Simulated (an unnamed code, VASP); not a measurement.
# CuF2: VASP beside the unnamed code, part 2 of 3

Wanted: the spread between two codes on one cell, functional and k mesh.  Valence electrons are named where the data sets of a main pair hold unlike numbers.

VASP 6.6.1 and the unnamed code.

So far: The structure; VASP: single point, PBEsol.

**3. The unnamed code: single point, PBEsol**

Level of this step: the unnamed code beside VASP: Kohn-Sham DFT, plane waves, PBEsol (unnamed code).

The unnamed code runs on its default PAW (the set named soft_2) files.

The same cell, functional, mesh and smearing now go to the unnamed code, which takes its cutoff from its data sets.

Contents of input.yaml:

```yaml
crystal:
  lattice:
    - [3.32, 0.0, 0.0]
    - [0.0, 4.54, 0.0]
    - [-2.7868682953, 0.0, 4.5589330534]
  atoms:
    - { symbol: Cu, position: [0.0, 0.5, 0.5], spin: 0.6 }
    - { symbol: Cu, position: [0.0, 0.0, 0.0], spin: -0.6 }
    - { symbol: F, position: [0.256, 0.2, 0.8] }
    - { symbol: F, position: [0.744, 0.7, 0.7] }
    - { symbol: F, position: [0.744, 0.8, 0.2] }
    - { symbol: F, position: [0.256, 0.3, 0.3] }
hamiltonian:
  xc: pbesol
  pseudopotentials: { kind: paw }
magnetization:
  spin_polarized: true
kpoints:
  mp_grid: { grid: [8, 6, 6] }
scf:
  occupations: { method: gaussian, width: 0.05 }
  n_extra_bands: 7
output:
  forces: true
  stress: true
  eigenvalues: true
```

Launch:

```console
dft run input.yaml --threads 4 --pin off --max-ram 9216MiB --backend cpu --events-out ev --progress --plain --runs-dir out
```

Numbers of over 12 decimals in the logs are rounded to 6 here.

The log of the run:

```text
scf.n_extra_bands = 7 over 33 filled bands (N_el = 66.0): the run solves 40 bands
Engine: dft, x86_64-unknown-linux-gnu
Pseudopotentials: kind: paw
Pseudopotential: Cu, paw, valence charge 19, recommended cutoff 420 eV (normal), Cu.paw
Pseudopotential: F, paw, valence charge 7, recommended cutoff 420 eV (normal), F.paw
Functional definition: PBEsol
  exchange = pbesol_x
  correlation = pbesol_c
Crystal: 6 atoms, lattice volume = 68.716 Å³
Basis set: ecut = 420 eV, 1353 PW (Γ), exchange–correlation on 48×64×72 points (8 copies of the dense FFT grid, shifted against one another)
Bands: 40, of which v1, the nominal top of the filled ones, is band 33 counted from 1 (32 counted from 0)
Symmetry: 2 space group operations
Space group: P-1 (ITA 2), of the structure as read, at distance tolerance 4.1e-5 Å
Magnetic group: BNS 14.79 (UNI 86), of the structure as read, at distance tolerance 4.1e-5 Å
k-points: 148 of 288
Non-local potential: Cu, projectors of the file, l = 0: 3, l = 1: 2, l = 2: 3, l = 3: 1
Non-local potential: F, projectors of the file, l = 0: 2, l = 1: 2, l = 2: 1
PAW form: soft (Blöchl's): semilocal exchange-correlation on the pseudo side does not see the compensation charge
PAW frozen core: Cu, regenerated for the run's functional, and the local potential with it (the file was generated under x = pbe(κ = 0.804, μ = 0.219515), c = pbe(β = 0.066725))
PAW frozen core: F, regenerated for the run's functional, and the local potential with it (the file was generated under x = pbe(κ = 0.804, μ = 0.219515), c = pbe(β = 0.066725))
PAW one-centre angular grid: Cu, 590 points (default); XC on 64 Gauss nodes
PAW one-centre angular grid: F, 110 points (default); XC on 64 Gauss nodes
Initial density: superposition of atomic densities (chi_scale 0.1, normalization cell, long waves kept (reshape's long-wave potential 0.01 eV rms))
Starting moments: Σ|m| = 1.2 μB on 2 of 6 sites
Starting magnetic order: altermagnet, d-wave, bulk spin-momentum locking; spin-degenerate plane through Γ normal to [0 1 0] of the run's lattice
Initial wavefunctions: pseudopotential atomic-orbital guess
Functional: x = pbesol(κ = 0.804, μ = 0.123457), c = pbesol(β = 0.046)
SCF iter   1: F=—  HF=-16384.642525 eV  |F-HF|=—  |Δ(HF+E_count)|=         —  Δρ=1.44e-1 (↑1.44e-1 ↓1.44e-1)  dr2=3.76e1  dr2_m=1.39e0  M=-0.000 μB ∫|m|=0.178 μB  β_m=0.30  ethr=3.10e-3  ⟨swp⟩=5.5  Hψ=43512  notcnv=0  defer=51
preconditioner: auto → Kerker (q_TF=auto, 2.710 Å⁻¹)  [metal: Δε(μ)=0.007 eV  Ē_g=15.532 eV  σ=0.050 eV  W_gap=0.08  n_scr=22 (ndim 8)  ℏωp=31.7 eV  f_vac=0.126  D(μ)=5.77/eV (n_scr^D=64)]
spin=Collinear: Kerker preconditioning applied to the charge; magnetization (m = ρ↑ − ρ↓) channel mixes plain (no charge-response kernel on spin).
SCF iter   2: F=—  HF=-16377.066601 eV  |F-HF|=—  |Δ(HF+E_count)|=    7.58e0  Δρ=3.89e-2 (↑3.89e-2 ↓3.89e-2)  dr2=2.22e0  dr2_m=2.31e-1  M=0.000 μB ∫|m|=0.527 μB  β_m=0.30  ethr=3.10e-3  ⟨swp⟩=3.1  Hψ=26912  notcnv=0  defer=570
spin-set hold released at iteration 2 (site moments show no strong build): the magnetisation degrees of freedom join the quasi-Newton model from the next iteration; the mixer history was kept
SCF iter   3: F=—  HF=-16376.514505 eV  |F-HF|=—  |Δ(HF+E_count)|=   5.52e-1  Δρ=2.20e-2 (↑2.20e-2 ↓2.20e-2)  dr2=6.59e-1  dr2_m=5.45e-2  M=-0.000 μB ∫|m|=0.673 μB  β_m=0.29  ethr=3.10e-3  ⟨swp⟩=2.0  Hψ=18326  notcnv=0  defer=576
SCF iter   4: F=—  HF=-16376.599550 eV  |F-HF|=—  |Δ(HF+E_count)|=   8.50e-2  Δρ=1.52e-2 (↑1.51e-2 ↓1.52e-2)  dr2=1.60e-1  dr2_m=5.06e-2  M=0.000 μB ∫|m|=0.909 μB  β_m=0.54  ethr=9.98e-4  ⟨swp⟩=2.8  Hψ=20712  notcnv=0  defer=580
SCF iter   5: F=—  HF=-16376.876289 eV  |F-HF|=—  |Δ(HF+E_count)|=   2.77e-1  Δρ=1.65e-2 (↑1.65e-2 ↓1.53e-2)  dr2=9.09e-2  dr2_m=1.10e-1  M=-0.002 μB ∫|m|=1.293 μB  β_m=0.35  ethr=2.43e-4  ⟨swp⟩=2.8  Hψ=20429  notcnv=0  defer=576
SCF iter   6: F=—  HF=-16376.938948 eV  |F-HF|=—  |Δ(HF+E_count)|=   6.27e-2  Δρ=9.10e-3 (↑4.20e-3 ↓9.10e-3)  dr2=4.33e-2  dr2_m=1.41e-2  M=0.006 μB ∫|m|=1.451 μB  β_m=0.65  ethr=1.38e-4  ⟨swp⟩=2.5  Hψ=21601  notcnv=0  defer=572
SCF iter   7: F=—  HF=-16376.989127 eV  |F-HF|=—  |Δ(HF+E_count)|=   5.02e-2  Δρ=1.67e-2 (↑7.57e-3 ↓1.67e-2)  dr2=2.58e-1  dr2_m=2.25e-2  M=-0.038 μB ∫|m|=1.556 μB  β_m=0.45  ethr=6.57e-5  ⟨swp⟩=2.5  Hψ=23860  notcnv=0  defer=576  recentre
SCF iter   8: F=—  HF=-16376.960021 eV  |F-HF|=—  |Δ(HF+E_count)|=   2.91e-2  Δρ=1.58e-3 (↑1.29e-3 ↓1.58e-3)  dr2=8.42e-4  dr2_m=1.02e-3  M=-0.000 μB ∫|m|=1.567 μB  β_m=0.72  ethr=6.57e-5  ⟨swp⟩=2.1  Hψ=22163  notcnv=0  defer=576
SCF iter   9: F=—  HF=-16376.960624 eV  |F-HF|=—  |Δ(HF+E_count)|=   6.03e-4  Δρ=4.36e-4 (↑4.36e-4 ↓3.99e-4)  dr2=2.59e-4  dr2_m=6.02e-5  M=-0.000 μB ∫|m|=1.557 μB  β_m=0.85  ethr=1.28e-6  ⟨swp⟩=2.0  Hψ=15560  notcnv=0  defer=574
SCF iter  10: F=—  HF=-16376.960861 eV  |F-HF|=—  |Δ(HF+E_count)|=   2.37e-4  Δρ=3.53e-4 (↑2.91e-4 ↓3.53e-4)  dr2=1.91e-4  dr2_m=1.21e-5  M=0.000 μB ∫|m|=1.550 μB  β_m=0.79  ethr=3.93e-7  ⟨swp⟩=2.0  Hψ=17638  notcnv=0  defer=574
SCF iter  11: F=—  HF=-16376.960867 eV  |F-HF|=—  |Δ(HF+E_count)|=   5.99e-6  Δρ=2.96e-4 (↑1.86e-4 ↓2.96e-4)  dr2=4.54e-5  dr2_m=2.64e-5  M=0.000 μB ∫|m|=1.551 μB  β_m=0.83  ethr=2.90e-7  ⟨swp⟩=2.2  Hψ=19503  notcnv=0  defer=574
SCF iter  12: F=—  HF=-16376.960872 eV  |F-HF|=—  |Δ(HF+E_count)|=   5.48e-6  Δρ=1.05e-4 (↑8.86e-5 ↓1.05e-4)  dr2=1.03e-5  dr2_m=4.18e-6  M=0.000 μB ∫|m|=1.552 μB  β_m=0.87  ethr=6.88e-8  ⟨swp⟩=2.0  Hψ=19815  notcnv=0  defer=574
SCF iter  13: F=—  HF=-16376.960878 eV  |F-HF|=—  |Δ(HF+E_count)|=   5.33e-6  Δρ=3.46e-5 (↑2.81e-5 ↓3.46e-5)  dr2=1.56e-6  dr2_m=1.23e-7  M=-0.000 μB ∫|m|=1.554 μB  β_m=0.86  ethr=1.55e-8  ⟨swp⟩=2.0  Hψ=17270  notcnv=0  defer=574
SCF iter  14: F=—  HF=-16376.960878 eV  |F-HF|=—  |Δ(HF+E_count)|=   2.17e-7  Δρ=1.82e-5 (↑1.66e-5 ↓1.82e-5)  dr2=4.41e-7  dr2_m=3.84e-8  M=-0.000 μB ∫|m|=1.554 μB  β_m=0.78  ethr=2.37e-9  ⟨swp⟩=2.0  Hψ=17396  notcnv=0  defer=574
SCF iter  15: F=—  HF=-16376.960878 eV  |F-HF|=—  |Δ(HF+E_count)|=   6.03e-9  Δρ=7.62e-6 (↑6.27e-6 ↓7.62e-6)  dr2=6.31e-8  dr2_m=7.72e-9  M=0.000 μB ∫|m|=1.553 μB  β_m=0.85  ethr=1.52e-10  ⟨swp⟩=8.9  Hψ=52914  notcnv=0
SCF iter  16: F=-16376.960878 eV  HF=-16376.960878 eV  |F-HF|=3.59e-8  |Δ(HF+E_count)|=   3.21e-8  Δρ=4.63e-6 (↑4.47e-6 ↓4.63e-6)  dr2=3.99e-8  dr2_m=6.80e-10  M=-0.000 μB ∫|m|=1.553 μB  ethr=9.56e-11  ⟨swp⟩=3.1  Hψ=32788  notcnv=0
SCF 1 converged in 16 iterations: F = -16376.960878 eV  dr2 = 3.99e-8
  greatest PAW one-centre occupation: 1.000 electrons in one spin orbital (limit 2), on the Cu atom at site 1 (counted from 0), in its partial waves of l = 0
SCF converged after 16 iterations
Magnetization: -0.0000 μB (33.0000 up, 33.0000 down)
Absolute magnetization: 1.5412 μB (∫|ρ↑−ρ↓|, with the PAW one-centre terms)
Spin contamination: 0.8022 ħ² per cell (⟨S²⟩ above its minimum at these occupations)
Per-site moments (μB) at R_I (Å): [(0.591082, 0.786599), (-0.591094, 0.786599), (0.000594221, 0.786599), (-0.000588884, 0.786599), (0.000594221, 0.786599), (-0.000588884, 0.786599)]
Free energy (F): -16376.960878 eV
Harris-Foulkes:  -16376.960878 eV  (|F-HF|=3.59e-8)
Internal energy: -16376.960816 eV  (E = F + TS)
E sigma→0 (E₀):  -16376.960847 eV
Entropy (-TS):   -0.000062 eV (-0.010 meV/atom)
Fermi energy:    6.229642 eV
--- Per-component energies (eV) ---
  E_band       = -1189.183257
  E_kinetic    = 1411.355585
  E_local      = -12630.133232  (includes V_loc(G=0)·N_el)
  E_nonlocal   = 1084.655210
  E_hartree    = 5365.475921
  E_xc         = -485.812875
  E_vxc        = -627.522913  (∫ρ·V_xc dr)
  E_paw        = -4026.248692  (= ΣΔE_a)
  E_vpaw       = -1158.502823  (= ΣTr[D̂ρ^β])
  E_aug_tail   = 0.008641  (compensation charges beyond the density's cutoff)
  E_ewald      = -7096.843550
  E_core_change = 0.582175  (= ΣΔE_core)
  E_smearing   = -0.000062  (= −TS)
  E_closure    = -0.000000  (closes the sum)
  Σ components = -16376.960878   (vs F -16376.960878, Δ=0.00e0)
--- Forces (eV/Å), atoms counted from 1 ---
  atom   1  Cu     0.00000000     0.00000000     0.00000000
  atom   2  Cu     0.00000000     0.00000000     0.00000000
  atom   3  F     -0.05077046     0.16531828    -0.16781745
  atom   4  F      0.05072974     0.16543794     0.16793621
  atom   5  F      0.05077046    -0.16531828     0.16781745
  atom   6  F     -0.05072974    -0.16543794    -0.16793621
  max |Σ_I F_I| component: 0.00e0 eV/Å
--- Stress (GPa, compression-positive) ---
        0.215077      -0.000018       0.704920
       -0.000035      -0.875712      -0.000032
        0.704907      -0.000035      -1.073685
  P = ⅓ Tr σ = -0.5781 GPa (-5.781 kbar)
--- Band table (eV; the first three rows and the last of 296) ---
  k-point 0 ↑: bands = [... 29 lower, 5.0087, 5.2660, 5.8291, 6.1656, 7.0302, 9.3532, 14.7023, 14.8276, ... 3 higher]
  k-point 1 ↑: bands = [... 29 lower, 5.0313, 5.2239, 5.7822, 6.1300, 6.9567, 9.7337, 14.2580, 14.8654, ... 3 higher]
  k-point 2 ↑: bands = [... 29 lower, 5.1129, 5.1937, 5.6731, 6.0305, 6.7784, 10.6964, 13.1761, 15.2863, ... 3 higher]
  k-point 147 ↓: bands = [... 29 lower, 4.9896, 5.0989, 5.2171, 6.1337, 6.8371, 14.6931, 14.7863, 15.3333, ... 3 higher]
```

Run time: 9.6 s. Hardware: 4 threads of Intel Xeon Platinum 8559C (Emerald Rapids), shared host; peak memory 0.83 GiB.

The run ends at a pressure of -0.58 GPa, with forces up to 0.24 eV/Å.

**4. Side by side**

Known differences besides the potentials themselves: the data sets hold 66 valence electrons in the unnamed code (on its default PAW (the set named soft_2) files) and 50 in VASP; the cutoff is 420 eV in the unnamed code and 520 eV in VASP; the unnamed code makes its cores anew for this functional, VASP keeps those of its PBE data sets; VASP leaves aspherical gradient terms in its spheres out (LASPH is not set), the unnamed code keeps them; site moments are counted in spheres of each program's own size. Total energies have different zeros and are not compared.

The two programs side by side:

```tsv
quantity	unnamed code	VASP	difference
pressure (GPa)	-0.58	-0.44	-0.14
pressure without the unnamed code's Pulay correction (GPa)	-1.39	-0.44	-0.95
gap on the k mesh (eV)	0.125	0.034	+0.091
moment on Cu1 (μB)	0.59	0.56	+0.03
moment on Cu2 (μB)	-0.59	-0.56	-0.03
```

Forces (eV/Å; atoms numbered as in POSCAR):

```tsv
atom	unnamed code x, y, z	VASP x, y, z
Cu1	0.000, 0.000, 0.000	0.000, 0.000, 0.000
Cu2	0.000, 0.000, 0.000	0.000, 0.000, 0.000
F3	-0.051, 0.165, -0.168	0.006, 0.155, -0.158
F4	0.051, 0.165, 0.168	-0.006, 0.155, 0.158
F5	0.051, -0.165, 0.168	-0.006, -0.155, 0.158
F6	-0.051, -0.165, -0.168	0.006, -0.155, -0.158
```

The forces differ by 28 meV/Å r.m.s., which is 26.4 % of the r.m.s. force of 0.105 eV/Å (both taken over all components). A gap on the mesh is an upper bound, since the band edges may lie between its points. The unnamed code's pressure holds a Pulay correction of 0.81 GPa; VASP's holds none.

**5. Further runs**

Further runs change the set-up of one program: the unnamed code's method, potentials or start, or VASP's data sets, cutoff or form of LDA. The table gives the unnamed code less VASP for each quantity, since a change that brings one quantity closer may part another. Site moments also change with the sphere that a data set brings.

```tsv
run	r.m.s. force difference (meV/Å)	pressure (GPa)	gap on the k mesh (eV)	pressure without the unnamed code's Pulay correction (GPa)	moment on Cu1 (μB)	moment on Cu2 (μB)
as above	28	-0.14	0.091	-0.95	0.029	-0.029
cores kept as stored	27	-0.12	0.091	-0.90	0.029	-0.029
The unnamed code's larger PAW set (cutoff 1300 eV)	28	-0.15	0.11		0.033	-0.033
norm-conserving potentials (cutoff 1252 eV)	15	-0.22			0.036	-0.036
```

Wall times of the further runs, in the table's order: the unnamed code 12 s, the unnamed code 52 s and the unnamed code 31 s, on 4 threads of Intel Xeon Platinum 8559C (Emerald Rapids), shared host.

**6. VASP: single point, LDA**

With cell and atoms fixed, the geometry can't cause a difference; cores, projectors, grids and the points listed under the comparison can.

Contents of INCAR:

```
SYSTEM = CuF2
PREC = Accurate
ENCUT = 480
EDIFF = 1E-06
NELM = 150
ISMEAR = 1
SIGMA = 0.15
LREAL = .FALSE.
ALGO = Normal
GGA = CA
NBANDS = 34
ISPIN = 2
MAGMOM = 0.6 -0.6 0 0 0 0
LMAXMIX = 4
LORBIT = 11
LWAVE = .FALSE.
LCHARG = .FALSE.
KPAR = 4
```

Contents of POSCAR:

```
CuF2
1.0
    3.3200000000      0.0000000000      0.0000000000
    0.0000000000      4.5400000000      0.0000000000
   -2.7868682953      0.0000000000      4.5589330534
Cu F
2 4
Direct
    0.0000000000      0.5000000000      0.5000000000
    0.0000000000      0.0000000000      0.0000000000
    0.2560000000      0.2000000000      0.8000000000
    0.7440000000      0.7000000000      0.7000000000
    0.7440000000      0.8000000000      0.2000000000
    0.2560000000      0.3000000000      0.3000000000
```

Contents of KPOINTS:

```
Automatic mesh
0
Gamma
10 8 6
0 0 0
```

Potentials, in the order of the species: Cu and F (LDA family, release 64).

Launch:

```console
mpirun -np 4 vasp_std
```

The log of the run:

```text
[banner, memory and clock lines left out]
running    4 mpi-ranks, on    1 nodes
[...]
LDA part: xc-table for (Slater(with rela. corr.)+CA(PZ))
 , standard interpolation
 POSCAR, INCAR and KPOINTS ok, starting setup
[...]
entering main loop
       N       E                     dE             d eps       ncg     rms          rms(c)
DAV:   1     0.594162406802E+03    0.59416E+03   -0.23530E+04 22630   0.199E+03
DAV:   2     0.518306669812E+02   -0.54233E+03   -0.49847E+03 22904   0.473E+02
DAV:   3    -0.296662731182E+02   -0.81497E+02   -0.78077E+02 25490   0.203E+02
DAV:   4    -0.331315837878E+02   -0.34653E+01   -0.34377E+01 30494   0.454E+01
[...]
DAV:  13    -0.274975919761E+02    0.38257E-04   -0.19311E-04 34484   0.267E-01    0.236E-02
DAV:  14    -0.274975937519E+02   -0.17759E-05   -0.22156E-05 32724   0.559E-02    0.145E-02
DAV:  15    -0.274975936712E+02    0.80767E-07   -0.34288E-06 15282   0.500E-02
   1 F= -.27497594E+02 E0= -.27500062E+02  d E =0.740498E-02  mag=    -0.0000
```

From OUTCAR (step 6):

```text
  Total       -3.1593624     -3.2017421     -3.2883177      0.0000000      0.0000000      0.4050184
  in kB      -73.6635902    -74.6517130    -76.6703069      0.0000000      0.0000000      9.4433946
  external PRESSURE =     -74.9952034 kB  Pullay stress =       0.0000000 kB

 POSITION                                       TOTAL-FORCE (eV/Angst)
 -----------------------------------------------------------------------------------
     -1.39343      2.27000      2.27947        -0.000000      0.000000      0.000000
      0.00000      0.00000      0.00000        -0.000000      0.000000      0.000000
     -1.37957      0.90800      3.64715        -0.112573      0.156448     -0.159207
      0.51927      3.17800      3.19125         0.112573      0.156448      0.159207
      1.91271      3.63200      0.91179         0.112573     -0.156448      0.159207
      0.01386      1.36200      1.36768        -0.112573     -0.156448     -0.159207
 -----------------------------------------------------------------------------------
    total drift:                                0.000000      0.000000     -0.000000

  FREE ENERGIE OF THE ION-ELECTRON SYSTEM (eV)
  ---------------------------------------------------
  free  energy   TOTEN  =       -27.4975936712 eV

  energy  without entropy=      -27.5049986476  energy(sigma->0) =      -27.50006200

 magnetization (x)
# of ion       s       p       d       tot
------------------------------------------
    1       -0.003  -0.002   0.507   0.501
    2        0.003   0.002  -0.507  -0.501
    3        0.000  -0.002   0.000  -0.002
    4       -0.000   0.002   0.000   0.002
    5        0.000  -0.002   0.000  -0.002
    6       -0.000   0.002   0.000   0.002
--------------------------------------------------
tot          0.000   0.000   0.000   0.000

[... 3 further parts left out ...]
[key lines of the parts left out:]
E-fermi :   1.2022
```

Oxides and halides of Cu are often magnetic insulators, and a metal at this level, without U or exact exchange, may be an artefact.

**7. The unnamed code: single point, LDA**

The same cell, functional (in two slightly different forms), mesh and smearing now go to the unnamed code, which takes its cutoff from its data sets.

The cell is taken from a series of VASP runs on this material, whose earlier steps may have relaxed, scaled or displaced it; both programs get it as it stands.

Changes to input.yaml since step 3:

```diff
@@ -13,3 +13,3 @@
 hamiltonian:
-  xc: pbesol
+  xc: lda
   pseudopotentials: { kind: paw }
@@ -18,5 +18,5 @@
 kpoints:
-  mp_grid: { grid: [8, 6, 6] }
+  mp_grid: { grid: [10, 8, 6] }
 scf:
-  occupations: { method: gaussian, width: 0.05 }
+  occupations: { method: methfessel_paxton, width: 0.15 }
   n_extra_bands: 7
```

Launch:

```console
dft run input.yaml --threads 4 --pin off --max-ram 9216MiB --backend cpu --events-out ev --progress --plain --runs-dir out
```

The log of the run:

```text
[...]
Crystal: 6 atoms, lattice volume = 68.716 Å³
Basis set: ecut = 420 eV, 1353 PW (Γ)
Bands: 40, of which v1, the nominal top of the filled ones, is band 33 counted from 1 (32 counted from 0)
Symmetry: 2 space group operations
[...]
k-points: 244 of 480
[...]
Starting moments: Σ|m| = 1.2 μB on 2 of 6 sites
[...]
k-point 1 ↑: bands = [... 29 lower, 4.6886, 4.9282, 5.4799, 5.7809, 6.5013, 9.3128, 13.7938, 14.3883, ... 3 higher]
  k-point 2 ↑: bands = [... 29 lower, 4.7949, 4.9114, 5.3758, 5.6797, 6.2939, 10.2698, 12.7252, 14.8028, ... 3 higher]
  k-point 243 ↓: bands = [... 29 lower, 4.6679, 4.8054, 4.8754, 5.8402, 6.3589, 14.2350, 14.3168, 14.8623, ... 3 higher]
[key lines of the parts left out:]
SCF converged after 26 iterations
Magnetization: 0.0000 μB (33.0000 up, 33.0000 down)
Free energy (F): -16283.952851 eV
Fermi energy:    5.816678 eV
P = ⅓ Tr σ = -6.8497 GPa (-68.497 kbar)
```

Run time: 24 s. Hardware: 4 threads; peak memory 1.1 GiB.

The run ends at a pressure of -6.85 GPa, with forces up to 0.29 eV/Å.

**8. Side by side**

What differs besides the data sets and the points named for the pairs above, as far as they apply: the two LDA forms differ slightly; the data sets hold 66 valence electrons in the unnamed code (on its default PAW (the set named soft_2) files) and 50 in VASP; the cutoff is 420 eV in the unnamed code and 480 eV in VASP; VASP's log shows a relativistic correction to its local exchange, the unnamed code's none. Total energies have different zeros and are not compared.

Compared:

```tsv
quantity	unnamed code	VASP	difference
pressure (GPa)	-6.85	-7.50	+0.65
pressure without the unnamed code's Pulay correction (GPa)	-7.91	-7.50	-0.41
moment on Cu1 (μB)	0.53	0.50	+0.03
moment on Cu2 (μB)	-0.53	-0.50	-0.03
```

Forces (eV/Å; atoms numbered as in POSCAR):

```tsv
atom	unnamed code x, y, z	VASP x, y, z
Cu1	0.000, 0.000, 0.000	0.000, 0.000, 0.000
Cu2	0.000, 0.000, 0.000	0.000, 0.000, 0.000
F3	-0.165, 0.165, -0.169	-0.113, 0.156, -0.159
F4	0.165, 0.165, 0.168	0.113, 0.156, 0.159
F5	0.165, -0.165, 0.169	0.113, -0.156, 0.159
F6	-0.165, -0.165, -0.168	-0.113, -0.156, -0.159
```

The forces differ by 25 meV/Å r.m.s., which is 21.5 % of the r.m.s. force of 0.118 eV/Å (both taken over all components). The unnamed code's pressure holds a Pulay correction of 1.06 GPa; VASP's holds none.

**9. What the set-up changes**

Further runs change the set-up of one program: the unnamed code's method, potentials or start, or VASP's data sets, cutoff or form of LDA. The table gives the unnamed code less VASP for each quantity, since a change that brings one quantity closer may part another. Site moments also change with the sphere that a data set brings.

```tsv
run	r.m.s. force difference (meV/Å)	pressure (GPa)	pressure without the unnamed code's Pulay correction (GPa)	moment on Cu1 (μB)	moment on Cu2 (μB)
as above	25	0.65	-0.41	0.027	-0.027
cores kept as stored	24	0.69	-0.25	0.026	-0.027
The unnamed code's larger PAW set (cutoff 1300 eV)	22	0.75		0.030	-0.030
norm-conserving potentials (cutoff 1252 eV)	8.7	0.70		0.033	-0.033
```

Wall times of the further runs, in the table's order: the unnamed code 21 s, the unnamed code 81 s and the unnamed code 55 s, on 4 threads of Intel Xeon Platinum 8559C (Emerald Rapids), shared host.

(Continued in part 3 of 3.)

[Lines on the potential files, build, host, timing and source positions are cut from VASP's logs without a mark.]

[Logs are printed without paths, hosts, clocks, repeated set-up lines and the standing remarks that a program may print on its own settings, such as how far it seeks lower states.]

[Hosts, paths, dates, database ids (printed as entryN), source tags and the programs' standing remarks are cut or masked in the printed files.]

[VASP runs that did not converge can be left out without a line of their own.]
